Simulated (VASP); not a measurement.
## Si: dielectric tensor with r2SCAN

The system is Si.

```
Si
1.0
     0.00000    2.77656    2.77656
     2.77656    0.00000    2.77656
     2.77656    2.77656    0.00000
Si
2
Direct
  0.00000 0.00000 0.00000
  0.25000 0.25000 0.25000
```

This cell differs from its parent crystal: strain +2.0%.

```yaml
Program: VASP 6.6.1
Task: dielectric tensor
Functional: r2SCAN
Potentials_or_basis: VASP PAW PBE potentials, release 64 (Si)
Cutoff: 520 eV
k_mesh: 6 × 6 × 6
Occupations: gaussian, width 0.01 eV
Spin: no spin polarisation
Dipole_correction: no
Further_INCAR_settings: ALGO = Normal; EDIFF = 1e-08
```

```json
{"Band gap on the k mesh": "1.01 eV, indirect (least direct gap 2.72 eV)", "Electronic dielectric tensor (diagonal)": "11.44", "Born charges (mean of the diagonal)": "Si +0.00 e"}
```

Levels at points of the mesh, in eV from the valence-band top:
```tsv
k point	band 1	band 2	band 3	band 4	band 5	band 6	band 7	band 8
(0.00, 0.00, 0.00)	-12.06	0.00	0.00	0.00	2.72	2.72	2.72	3.18
(0.50, 0.00, 0.00)	-9.78	-6.96	-1.21	-1.21	1.63	3.61	3.61	8.21
(0.50, 0.50, 0.00)	-7.94	-7.94	-2.83	-2.83	1.04	1.04	10.28	10.28
```

Electronic dielectric tensor:
```
11.44  0.00  0.00
 0.00 11.44  0.00
 0.00  0.00 11.44
```

Born effective charge tensors (e):
atom 1, Si
```
0.00 0.00 0.00
0.00 0.00 0.00
0.00 0.00 0.00
```
atom 2, Si
```
0.00 0.00 0.00
0.00 0.00 0.00
0.00 0.00 0.00
```

Dipole moments of the cell (e·Å, modulo the quantum; the electronic one includes what the last applied field induces): ionic 5.553, 5.553, 5.553; electronic 0.000, 0.000, 0.025

Run time: 13 min on 1 thread of Intel(R) Xeon(R) Platinum 8488C (Sapphire Rapids), with other jobs on the host, peak memory 0.25 GiB.

Caveat: the cell differs from its parent crystal (strain +2.0%). A k mesh can miss the band edges.

A closer look at the VASP input:

There is a warning in the output of the VASP run above:

```
One or more components of EFIELD_PEAD are too large for comfort. In
all probability, you are too near to the onset of Zener tunneling.
Possible SOLUTIONS:
) Choose a smaller electric field.
) Use a less dense grid of k-points.
```

The finite field is too strong for this gap and k mesh. Near the onset of Zener tunnelling the polarised state is no longer stable, and the response needn't be linear. A weaker field also needs a tight EDIFF, as the signal shrinks with it.

So the calculation was run again with this line in the INCAR, all else as before:

```
EFIELD_PEAD = 0.002 0.002 0.002
```

The warning no longer appears.

|  | first run | second run |
| --- | --- | --- |
| electronic dielectric constant, mean of the diagonal | 11.44 | 11.46 |

Here the values hardly move, which could only be known by checking.

Both runs used VASP 6.6.1, the later one in a build with local bug fixes. The second took 13 min on one core of an Intel Xeon Platinum 8375C, on a shared host.

Launch command:

```sh
cat potpaw_PBE.64/Si/POTCAR > POTCAR
mpirun -np 1 vasp_std > vasp.out
```
